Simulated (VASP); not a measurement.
MgCdO:

```
Mg Cd O
1.0
     3.22786    0.00000    0.00000
     0.00000    3.22786    0.00000
     0.00000    0.00000    4.43754
Mg Cd O
1 1 1
Cartesian
  0.0000 0.0000 2.2188
  0.0000 0.0000 0.0000
  1.6139 1.6139 0.0000
```

| Property | Result |
| --- | --- |
| Program | VASP 6.6.1 |
| Task | relaxation of cell and atoms |
| Functional | PBE |
| Potentials or basis | VASP PAW PBE potentials, release 64 (Mg_sv, Cd_sv_GW, O) |
| Cutoff | 600 eV |
| k mesh | 6 × 6 × 4 |
| Occupations | gaussian, width 0.1 eV |
| Spin | no spin polarisation |

At the start: pressure 27.4 GPa; volume 15.41 Å³/atom.

Task: Where does the relaxation end?

Result: Over 9 steps the energy falls by 667.9 meV/atom and the volume is 18.76 Å³/atom (+21.7 %); space group P4/mmm (No. 123, to 0.05 Å).

Step by step:
| step | energy change (eV) | largest force (eV/Å) | pressure (GPa) | volume (Å³) |
| --- | --- | --- | --- | --- |
| 1 | 0.0000 | 0.0000 | 27.39 | 46.23 |
| 2 | -1.6298 | 0.0000 | -12.76 | 64.83 |
| 3 | -1.9097 | 0.0000 | -2.16 | 58.44 |
| 4 | -1.9143 | 0.0000 | -3.25 | 59.12 |
| 5 | -1.9139 | 0.0000 | -3.66 | 59.38 |
| 6 | -2.0022 | 0.0000 | -0.35 | 56.41 |
| 7 | -2.0036 | 0.0000 | 0.26 | 56.05 |
| 8 | -2.0036 | 0.0000 | 0.14 | 56.11 |
| 9 | -2.0038 | 0.0000 | -0.15 | 56.27 |

Final structure:
```
Mg Cd O
1.0
     3.18390    0.00000    0.00000
     0.00000    3.18390    0.00000
     0.00000    0.00000    5.55107
Mg Cd O
1 1 1
Cartesian
  0.0000 0.0000 2.7755
  3.1839 0.0000 5.5511
  1.5920 1.5920 0.0000
```

Caveat: the cutoff is under 1.25 times the usual one of these potentials, so pressure, stress and relaxed cells hold a basis-set (Pulay) error; the volume moved by over 15 % at a fixed basis, so the end points are rough.

Checking the settings:

A setting needs another look in the VASP run above. ENCUT = 600 eV leaves little margin over the default cutoff (ENMAX) of the Mg_sv potential. An incomplete basis shows most in the stress, where it acts as a false pressure (Pulay stress), and so also in a relaxed cell. The usual choice for stresses is about 1.3 times the largest ENMAX.

The run was repeated with this line in the INCAR, all else as before:

```
ENCUT = 650
```

|  | first run | second run |
| --- | --- | --- |
| relaxed volume per atom (Å³) | 18.76 | 19.30 |
| relaxed length of the first cell vector (Å) | 3.184 | 3.184 |
| relaxed length of the third cell vector (Å) | 5.551 | 5.712 |

With the change the relaxed volume per atom grows by 0.54 Å³ (2.9 %). As far as this setting goes, the second run's values are the better ones. But the second run ends far from its input cell, whose plane waves it kept, so it should be relaxed again from there. The other settings and the input cell are as before, and weren't tested.

Both runs used VASP 6.6.1, the later one in a build with local bug fixes that don't change this comparison. The second took 135 s on one core of an Intel Xeon 6975P-C, on a shared host.

Command line:

```sh
cat potpaw_PBE.64/Mg_sv/POTCAR potpaw_PBE.64/Cd_sv_GW/POTCAR potpaw_PBE.64/O/POTCAR > POTCAR
mpirun -np 1 vasp_std > vasp.out
```
